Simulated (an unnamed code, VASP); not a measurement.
# PtSe2 in two plane-wave programs, part 2 of 2

One calculation is typed for both programs; each brings its own data sets. How far apart do they land? The cell is taken from a series of runs on this material, whose earlier steps may have relaxed, scaled, displaced or heated it; both programs get it as it stands.

VASP 6.6.1 and the unnamed code.

So far: The starting structure; VASP: zone-centre phonons, PBE, pair 1.

**3. The unnamed code: zone-centre phonons, PBE, pair 1**

Level of this step: the unnamed code beside VASP: Kohn-Sham DFT, plane waves, PBE (unnamed code).

The unnamed code runs on its PAW soft_1 files.

The same cell, functional and mesh now go to the unnamed code, which takes its cutoff from its data sets.

Input file input.yaml:

```yaml
crystal:
  lattice:
    - [3.7481554773, 0.0, 0.0]
    - [-1.8740777386, 3.1810779034, 0.0]
    - [0.0, 0.0, 29.9272]
  atoms:
    - { symbol: Pt, position: [0.0, 0.0, 0.3341441899] }
    - { symbol: Se, position: [0.3355797762, 0.6711595525, 0.3785547628] }
    - { symbol: Se, position: [0.6644202238, 0.3288404475, 0.289733617] }
  periodic: [true, true, false]
kpoints:
  mp_grid: { grid: [9, 9, 1] }
hamiltonian:
  xc: pbe
  pseudopotentials: { kind: paw, paw: { folder: soft_1 } }
scf:
  occupations: { method: fixed }
output:
  eigenvalues: true
phonons:
  method: dfpt
```

Run with:

```sh
dft run input.yaml --threads 4 --pin off --max-ram 16384MiB --backend cpu --events-out ev --progress --plain --runs-dir out
```

Numbers of over 12 decimals in the logs are rounded to 6 here.

Log:

```text
Warning: crystal.symmetry: narrowed to the stabiliser of the run's FFT grids — unitary ops 4 → 2. A phonons.method: dfpt run fills in the rows of the dynamical matrix that it does not solve by its symmetry operations, which is exact only for operations that map its FFT grids onto themselves: filled in by any other, the frequencies could depend on the order in which like atoms are typed, or, by more than the grids' own error, on where the crystal sits among the grids' points. Excluded: 2 operations. The run can therefore solve more perturbations, solve them on more k-points, or both, and cost more. [rest of the remark cut]
Engine: dft, aarch64-unknown-linux-gnu
Pseudopotentials: kind: paw
Pseudopotential: Pt, paw, valence charge 18, recommended cutoff 420 eV (normal), soft_1/Pt.paw
Pseudopotential: Se, paw, valence charge 16, recommended cutoff 420 eV (normal), soft_1/Se.paw
Functional definition: PBE
  parameter kappa = 0.804
  parameter beta = 0.066725
  exchange = pbe_x(kappa = kappa, mu = beta*pi^2/3)
  correlation = pbe_c(beta = beta)
Crystal: 3 atoms, lattice volume = 356.827 Å³
Basis set: ecut = 420 eV, 7005 PW (Γ), exchange–correlation on 54×54×432 points (8 copies of the dense FFT grid, shifted against one another)
Bands: 30, of which v1, the nominal top of the filled ones, is band 25 counted from 1 (24 counted from 0)
Symmetry: 4 space group operations
k-points: 25 of 81 (irreducible under 2 space group operations, time reversal used)
Non-local potential: Pt, projectors of the file, l = 0: 3, l = 1: 2, l = 2: 2, l = 3: 1
Non-local potential: Se, projectors of the file, l = 0: 2, l = 1: 2, l = 2: 3, l = 3: 1
PAW form: soft (Blöchl's): semilocal exchange-correlation on the pseudo side does not see the compensation charge
PAW one-centre angular grid: Pt, 590 points (default); XC on 64 Gauss nodes
PAW one-centre angular grid: Se, 590 points (default); XC on 64 Gauss nodes
Initial density: superposition of atomic densities (neutral atoms: chi_scale 0, normalization atom)
Initial wavefunctions: pseudopotential atomic-orbital guess
Functional: x = pbe(κ = 0.804, μ = 0.219515), c = pbe(β = 0.066725)
SCF iter   1: F=—  HF=-23464.873078 eV  |F-HF|=—  |Δ(HF+E_count)|=         —  Δρ=3.39e-2  dr2=4.50e0  ethr=3.10e-3  ⟨swp⟩=6.0  Hψ=3151  notcnv=0  defer=74
preconditioner: auto → Resta (q_TF=auto, 1.966 Å⁻¹)  ε∞=2.0  [insulator: Δε(μ)=1.586 eV  Ē_g=9.302 eV  n_scr=30 (ndim 8)  ℏωp=9.2 eV  f_vac=0.786  ε∞_Penn≈2.0  vacuum switching on, ρ_ref=6.3e-3 e/Å³]
SCF iter   2: F=—  HF=-23464.702965 eV  |F-HF|=—  |Δ(HF+E_count)|=   1.70e-1  Δρ=2.14e-2  dr2=3.36e0  ethr=3.10e-3  ⟨swp⟩=4.2  Hψ=2010  notcnv=0  defer=75
SCF iter   3: F=—  HF=-23464.076893 eV  |F-HF|=—  |Δ(HF+E_count)|=   6.26e-1  Δρ=8.17e-3  dr2=9.44e-2  ethr=3.10e-3  ⟨swp⟩=3.0  Hψ=1495  notcnv=0  defer=75
SCF iter   4: F=—  HF=-23464.060016 eV  |F-HF|=—  |Δ(HF+E_count)|=   1.69e-2  Δρ=7.42e-4  dr2=8.56e-4  ethr=1.89e-4  ⟨swp⟩=3.1  Hψ=1475  notcnv=0  defer=75
SCF iter   5: F=—  HF=-23464.059902 eV  |F-HF|=—  |Δ(HF+E_count)|=   1.14e-4  Δρ=2.35e-4  dr2=1.70e-4  ethr=1.71e-6  ⟨swp⟩=3.6  Hψ=1760  notcnv=0  defer=75
SCF iter   6: F=—  HF=-23464.059955 eV  |F-HF|=—  |Δ(HF+E_count)|=   5.30e-5  Δρ=7.71e-5  dr2=2.21e-5  ethr=3.39e-7  ⟨swp⟩=4.0  Hψ=1891  notcnv=0  defer=75
SCF iter   7: F=—  HF=-23464.059967 eV  |F-HF|=—  |Δ(HF+E_count)|=   1.20e-5  Δρ=2.00e-5  dr2=1.74e-6  ethr=4.43e-8  ⟨swp⟩=2.7  Hψ=1341  notcnv=0  defer=74
SCF iter   8: F=—  HF=-23464.060060 eV  |F-HF|=—  |Δ(HF+E_count)|=   9.29e-5  Δρ=6.41e-6  dr2=8.52e-8  ethr=3.49e-9  ⟨swp⟩=3.2  Hψ=1676  notcnv=0  defer=75
SCF iter   9: F=—  HF=-23464.060060 eV  |F-HF|=—  |Δ(HF+E_count)|=   9.01e-8  Δρ=1.99e-6  dr2=1.76e-8  ethr=1.70e-10  ⟨swp⟩=3.5  Hψ=1708  notcnv=0  defer=75
SCF iter  10: F=—  HF=-23464.060060 eV  |F-HF|=—  |Δ(HF+E_count)|=   3.72e-9  Δρ=2.16e-7  dr2=1.73e-10  ethr=3.53e-11  ⟨swp⟩=3.2  Hψ=1380  notcnv=0  defer=75
SCF iter  11: F=-23464.060060 eV  HF=-23464.060060 eV  |F-HF|=4.00e-11  |Δ(HF+E_count)|=  8.04e-10  Δρ=8.75e-8  dr2=3.74e-11  ethr=1.00e-12  ⟨swp⟩=26.7  Hψ=7482  notcnv=0
SCF 1 converged in 11 iterations: F = -23464.060060 eV  dr2 = 3.74e-11
  greatest PAW one-centre occupation: 1.000 electrons in one spin orbital (limit 2), on the Pt atom at site 0 (counted from 0), in its partial waves of l = 0
DFPT response loops at Γ: preconditioner auto → none (the input reference at scf.mixing.eps_inf says where Resta's filter doesn't serve); β = 0.50; Broyden in place of MSR1
SCF converged after 11 iterations
Free energy (F): -23464.060060 eV
Harris-Foulkes:  -23464.060060 eV  (|F-HF|=4.00e-11)
Internal energy: -23464.060060 eV  (E = F + TS)
E sigma→0 (E₀):  -23464.060060 eV
Fermi energy:    -5.576266 eV
--- Per-component energies (eV) ---
  E_band       = -1846.512885
  E_kinetic    = 816.127843
  E_local      = -123663.335193  (includes V_loc(G=0)·N_el)
  E_nonlocal   = -504.474825
  E_hartree    = 61325.795475
  E_xc         = -401.981496
  E_vxc        = -451.376551  (∫ρ·V_xc dr)
  E_paw        = -13744.474038  (= ΣΔE_a)
  E_vpaw       = -695.045507  (= ΣTr[D̂ρ^β])
  E_aug_tail   = 0.000379  (compensation charges beyond the density's cutoff)
  E_ewald      = 52708.281795
  E_smearing   = -0.000000  (= −TS)
  E_closure    = 0.000000  (closes the sum)
  Σ components = -23464.060060   (vs F -23464.060060, Δ=0.00e0)
--- Band table (eV; the first three rows and the last of 25) ---
  k-point 0: bands = [... 21 lower, -6.9603, -6.3281, -5.7189, -5.5763, -2.7150, -2.7114, -1.1609 (-1.1609°), -0.4369, ... 1 higher]
  k-point 1: bands = [... 21 lower, -7.3289, -6.0966, -5.7198, -5.7119, -3.4833, -2.9036, -0.7259 (-0.7261°), -0.2349, ... 1 higher]
  k-point 2: bands = [... 21 lower, -7.8022, -6.0799, -5.9384, -5.8531, -4.2873, -3.1258, -0.0098 (-0.0103°), 0.1327, ... 1 higher]
  k-point 24: bands = [... 21 lower, -7.8877, -7.2660, -6.9580, -5.9542, -4.1443, -3.5272, 0.4863 (0.4863°), 0.9626, ... 1 higher]
  ° read free of the cell's end (the report's vacuum.weakly_bound_levels)
--- Phonons (Γ-DFPT): 9 representative perturbations + reference, on 25 of 81 k-points (Σ response iterations 41) ---
  ASR residual: 3.643e-4 → 0.000e0 eV/Å²; symmetrization residual: 2.425e-5 eV/Å²
  The last average, over the group as it would stand without the narrowing to the FFT grids, took up to 7.625e-6 eV/Å² of the zone centre's force constants
  ASR residual per site (eV/Å²): 3.64e-4 9.83e-5 9.17e-5
  Γ frequencies (cm⁻¹): 0.00 0.00 0.00 170.07 172.30 198.97 216.92 220.34 223.69
  non-analytic LO–TO correction: not included (Born effective charges unavailable; polar crystals: no LO–TO splitting at Γ)
```

Wall time 75 s (4 threads of Arm Neoverse V2, shared host); peak memory 1.4 GiB.

**4. Side by side**

Known differences besides the potentials themselves: fixed occupations in the unnamed code, narrow Gaussian smearing in VASP; the unnamed code cuts the interaction across the vacuum, VASP repeats the sheet with a dipole correction (LDIPOL); the data sets hold 50 valence electrons in the unnamed code (on its PAW soft_1 files) and 22 in VASP; the cutoff is 420 eV in the unnamed code and 500 eV in VASP. Total energies have different zeros and are not compared.

Compared:

```
             quantity  unnamed  VASP  difference
optical mode 1 (cm⁻¹)   170.1  170.2     -0.06 %
optical mode 2 (cm⁻¹)   172.3  172.3     -0.02 %
optical mode 3 (cm⁻¹)   199.0  199.6     -0.34 %
optical mode 4 (cm⁻¹)   216.9  217.3     -0.19 %
optical mode 5 (cm⁻¹)   220.3  220.9     -0.24 %
optical mode 6 (cm⁻¹)   223.7  225.2     -0.66 %
```

Modes are paired by rising frequency, not by their patterns, so a pair may set unlike modes beside each other; they are those without the splitting of longitudinal modes. Where the cell holds vacuum, a pressure given here is an average over it and none of the material.

**5. The unnamed code: zone-centre phonons, PBE, pair 2**

Second derivatives magnify differences that forces hide, and they need a tight electronic threshold.

The cell is taken from a series of runs on this material, whose earlier steps may have relaxed, scaled, displaced or heated it; both programs get it as it stands.

input.yaml, the sections that differ from step 3:

```yaml
crystal:
  lattice:
    - [3.7106739225, 0.0, 0.0]
    - [-1.8553369612, 3.2459978606, 0.0]
    - [0.0, 0.0, 29.9272]
  atoms:
    - { symbol: Pt, position: [0.0, 0.0, 0.3341441899] }
    - { symbol: Se, position: [0.3322672236, 0.6645344472, 0.3781994951] }
    - { symbol: Se, position: [0.6677327764, 0.3354655528, 0.2900888847] }
  periodic: [true, true, false]
# kpoints, hamiltonian, scf, output, phonons: as in step 3
```

Log:

```text
[...]
Crystal: 3 atoms, lattice volume = 360.468 Å³
Basis set: ecut = 420 eV, 7093 PW (Γ), exchange–correlation on 50×50×432 points (8 copies of the dense FFT grid, shifted against one another)
Bands: 30, of which v1, the nominal top of the filled ones, is band 25 counted from 1 (24 counted from 0)
Symmetry: 4 space group operations
[...]
k-point 24: bands = [... 21 lower, -7.8152, -7.3154, -6.9615, -5.9450, -4.1700, -3.4802, 0.3414 (0.3414°), 0.9552, ... 1 higher]
  ° read free of the cell's end (the report's vacuum.weakly_bound_levels)
[...]
ASR residual: 2.843e-4 → 0.000e0 eV/Å²; symmetrization residual: 2.158e-5 eV/Å²
[...]
ASR residual per site (eV/Å²): 2.84e-4 8.49e-5 8.24e-5
  Γ frequencies (cm⁻¹): 0.00 0.00 0.00 170.18 171.34 197.90 215.51 217.46 222.99
[...]
[key lines of the parts left out:]
SCF converged after 11 iterations
Free energy (F): -23464.068372 eV
Fermi energy:    -5.654732 eV
```

Elapsed: 77 s, on 4 threads of Arm Neoverse V2, shared host; peak memory 1.3 GiB.

**6. VASP: zone-centre phonons, PBE, pair 2**

The same cell, functional and mesh now go to VASP, with its own data sets.

Input file INCAR:

```
SYSTEM = PtSe2
PREC = Accurate
ENCUT = 500
EDIFF = 1E-08
NELM = 120
ISMEAR = 0
SIGMA = 0.01
LREAL = .FALSE.
ALGO = Normal
GGA = PE
NBANDS = 17
LASPH = .TRUE.
LORBIT = 11
LWAVE = .FALSE.
LCHARG = .FALSE.
ISIF = 2
LDIPOL = .TRUE.
IDIPOL = 3
DIPOL = 0.5 0.5 0.334
LVHAR = .TRUE.
IBRION = 8
GGA_COMPAT = .FALSE.
EFERMI = MIDGAP
NELMDL = -8
KPAR = 2
```

Input file POSCAR:

```
PtSe2
1.0
    3.7106739225      0.0000000000      0.0000000000
   -1.8553369612      3.2459978606      0.0000000000
    0.0000000000      0.0000000000     29.9272000000
Pt Se
1 2
Direct
    0.0000000000      0.0000000000      0.3341441899
    0.3322672236      0.6645344472      0.3781994951
    0.6677327764      0.3354655528      0.2900888847
```

Input file KPOINTS:

```
Automatic mesh
0
Gamma
9 9 1
0 0 0
```

PAW data sets: Pt and Se (PBE family, release 64).

Run with:

```sh
mpirun -np 2 vasp_std
```

Log:

```text
[... set-up lines as in an earlier step ...]
 entering main loop
       N       E                     dE             d eps       ncg     rms          rms(c)
DAV:   1     0.171958325598E+03    0.17196E+03   -0.66863E+03   850   0.877E+02
DAV:   2     0.455329502008E+01   -0.16741E+03   -0.15981E+03  1442   0.154E+02
DAV:   3    -0.148374010611E+02   -0.19391E+02   -0.19285E+02  1064   0.680E+01
DAV:   4    -0.151405448537E+02   -0.30314E+00   -0.30266E+00  1177   0.101E+01
[...]
DAV:  32    -0.142934965170E+02   -0.22940E-07    0.66683E-10   876   0.458E-05    0.135E-05
DAV:  33    -0.142934965296E+02   -0.12573E-07    0.72082E-10   793   0.324E-05    0.264E-05
DAV:  34    -0.142934965301E+02   -0.55206E-09    0.78785E-10   889   0.179E-05
   1 F= -.14293497E+02 E0= -.14293497E+02  d E =0.000000E+00
 Linear response reoptimize wavefunctions to high precision
DAV:   1    -0.142934965312E+02   -0.10866E-08    0.79937E-10   782   0.722E-06
DAV:   2    -0.142934965313E+02   -0.57298E-10    0.79914E-10   926   0.234E-06
 Linear response DOF=           6
 Linear response progress:
[...]
RMM:   9    -0.753120055571E-01    0.15618E-06   -0.39107E-08  1563   0.133E-04    0.385E-05
RMM:  10    -0.753119387787E-01    0.66778E-07   -0.61552E-08  1547   0.867E-05    0.126E-05
RMM:  11    -0.753119368930E-01    0.18856E-08   -0.85396E-08  1574   0.399E-05    0.503E-06
 first order change of Fermi-energy  -0.89784E+00
 force on displaced ion       2 direction 2 :  -0.000  -7.953   0.037
 Linear response progress:
  Degree of freedom:   6/  6
       N       E                     dE             d eps       ncg     rms          rms(c)
RMM:   1    -0.121803292958E+00   -0.12180E+00    0.15987E-02  2298   0.156E+00
RMM:   2    -0.110983730347E+00    0.10820E-01   -0.46801E-03  1485   0.402E-01    0.244E-01
RMM:   3    -0.109316308645E+00    0.16674E-02   -0.14824E-02  1551   0.437E-01    0.232E-01
RMM:   4    -0.106834439937E+00    0.24819E-02   -0.19095E-03  1485   0.181E-01    0.859E-02
[...]
RMM:  23    -0.107185864929E+00   -0.78092E-07   -0.27786E-08  1496   0.230E-05    0.290E-07
RMM:  24    -0.107185875313E+00   -0.10383E-07   -0.19684E-08  1296   0.213E-05    0.147E-07
RMM:  25    -0.107185884856E+00   -0.95437E-08   -0.27342E-08  1354   0.214E-05    0.661E-08
 first order change of Fermi-energy   0.30758E+00
 force on displaced ion       2 direction 3 :   0.000   0.039  -9.915
 Linear response finished
```

From OUTCAR (step 6):

```text
  Total        0.5245267      0.1280079     -0.0163035      0.0000000     -0.0001323     -0.0000000
  in kB        2.3313691      0.5689578     -0.0724641      0.0000000     -0.0005881     -0.0000000
  external PRESSURE =       0.9426209 kB  Pullay stress =       0.0000000 kB

 POSITION                                       TOTAL-FORCE (eV/Angst)
 -----------------------------------------------------------------------------------
      0.00000      0.00000     10.00000         0.000000      0.000000      0.000000
      0.00000      2.15708     11.31845        -0.000000     -0.000043     -0.000820
      1.85534      1.08892      8.68155         0.000000      0.000043      0.000820
 -----------------------------------------------------------------------------------
    total drift:                                0.000000     -0.000001     -0.000004

[... 1 part as in an earlier step ...]

[... 1 further part left out ...]
```

**7. Differences**

What differs besides the data sets and the points named for the pairs above, as far as they apply: the data sets hold 50 valence electrons in the unnamed code (on its PAW soft_1 files) and 22 in VASP. Total energies have different zeros and are not compared.

Compared:

```
             quantity  unnamed  VASP  difference
optical mode 1 (cm⁻¹)   170.2  170.2     -0.03 %
optical mode 2 (cm⁻¹)   171.3  171.4     -0.02 %
optical mode 3 (cm⁻¹)   197.9  198.6     -0.36 %
optical mode 4 (cm⁻¹)   215.5  216.0     -0.22 %
optical mode 5 (cm⁻¹)   217.5  217.9     -0.19 %
optical mode 6 (cm⁻¹)   223.0  224.5     -0.67 %
```

Modes are paired by rising frequency, not by their patterns, so a pair may set unlike modes beside each other; they are those without the splitting of longitudinal modes. Where the cell holds vacuum, a pressure given here is an average over it and none of the material.

**8. Summary of results**

```json
{
  "r.m.s. difference of the optical zone-centre modes, each program's sorted by frequency (zone-centre phonons, PBE, pair 1)": "0.72 cm⁻¹",
  "difference in optical mode 6 (zone-centre phonons, PBE, pair 1)": "-0.7 %",
  "r.m.s. difference of the optical zone-centre modes, each program's sorted by frequency (zone-centre phonons, PBE, pair 2)": "0.73 cm⁻¹",
  "difference in optical mode 6 (zone-centre phonons, PBE, pair 2)": "-0.7 %"
}
```

In words: The r.m.s. difference of the optical zone-centre modes, each program's sorted by frequency is 0.72 cm⁻¹ (zone-centre phonons, PBE, pair 1). The data sets hold unlike numbers of valence electrons (50 in the unnamed code and 22 in VASP), so part of the differences may come from the potentials. Among the rows given in per cent, the largest difference of the zone-centre phonons, PBE, pair 1 pair is in optical mode 6, -0.7 %. Among the rows given in per cent, the largest difference of the zone-centre phonons, PBE, pair 2 pair is in optical mode 6, -0.7 %. How closely two codes agree says nothing of how well the functional describes the real material.

**Rerun: the dipole correction in a response run**

The input of VASP's phonon run in step 6 combines linear response (IBRION = 8) with the dipole correction (LDIPOL). VASP doesn't warn of that, but in this version the combination can spoil the modes that move atoms along the normal.

The rerun leaves the dipole correction out. Changes to INCAR:

```diff
-LDIPOL = .TRUE.
-IDIPOL = 3
-DIPOL = 0.5 0.5 0.334
-LVHAR = .TRUE.
-KPAR = 2
+KPAR = 4
```

KPAR shares the k points among the ranks. Before and after:

| run | LDIPOL |
| --- | --- |
| first run | on |
| rerun | off |
| finite displacements | on |

The modes in cm⁻¹, with imaginary ones negative and each column sorted, so that a row need not be the same vibration throughout:

| no. | first run | rerun | finite displacements | unnamed code, unchanged |
| --- | --- | --- | --- | --- |
| 1 | -4.5 | -0.1 | 0.0 | 0.0 |
| 2 | -0.1 | 0.0 | 0.0 | 0.0 |
| 3 | 0.0 | 0.0 | 0.0 | 0.0 |
| 4 | 170.2 | 170.2 | 170.2 | 170.2 |
| 5 | 171.4 | 171.4 | 171.4 | 171.3 |
| 6 | 198.6 | 198.4 | 198.3 | 197.9 |
| 7 | 216.0 | 216.0 | 216.0 | 215.5 |
| 8 | 217.9 | 217.9 | 217.9 | 217.5 |
| 9 | 224.5 | 223.6 | 223.5 | 223.0 |

Finite displacements (IBRION = 6) are an independent check, and do work with the dipole correction. Row by row, the rerun and that check differ by at most 0.2 cm⁻¹. The first run was on 2 MPI ranks of Intel Xeon 6975P-C (Granite Rapids), shared host. The new runs used another build of VASP 6.6.1, on 4 MPI ranks of AMD EPYC (Zen 4) in a virtual machine, shared host.

Other runs of this study shared this setting, and were rerun too (modes are numbered from the lowest):

| run | quantity | first | rerun |
| --- | --- | --- | --- |
| PBE phonon run, first cell vector 3.748 Å | mode 1 (cm⁻¹) | -4.7 | 0.0 |
|  | mode 9 (cm⁻¹) | 225.2 | 224.2 |

Row by row, the first run and the rerun differ by at most 4.5 cm⁻¹. Row by row, the rerun and the unnamed code differ by at most 0.6 cm⁻¹. The other numbers above are still those of the first settings.

[Lines on the potential files, build, host, timing and source positions are cut from VASP's logs without a mark.]

[Logs are printed without paths, hosts, clocks, repeated set-up lines and the standing remarks that a program may print on its own settings, such as how far it seeks lower states.]

[Hosts, paths, dates, database ids (printed as entryN), source tags and the programs' standing remarks are cut or masked in the printed files.]

[VASP runs that did not converge can be left out without a line of their own.]
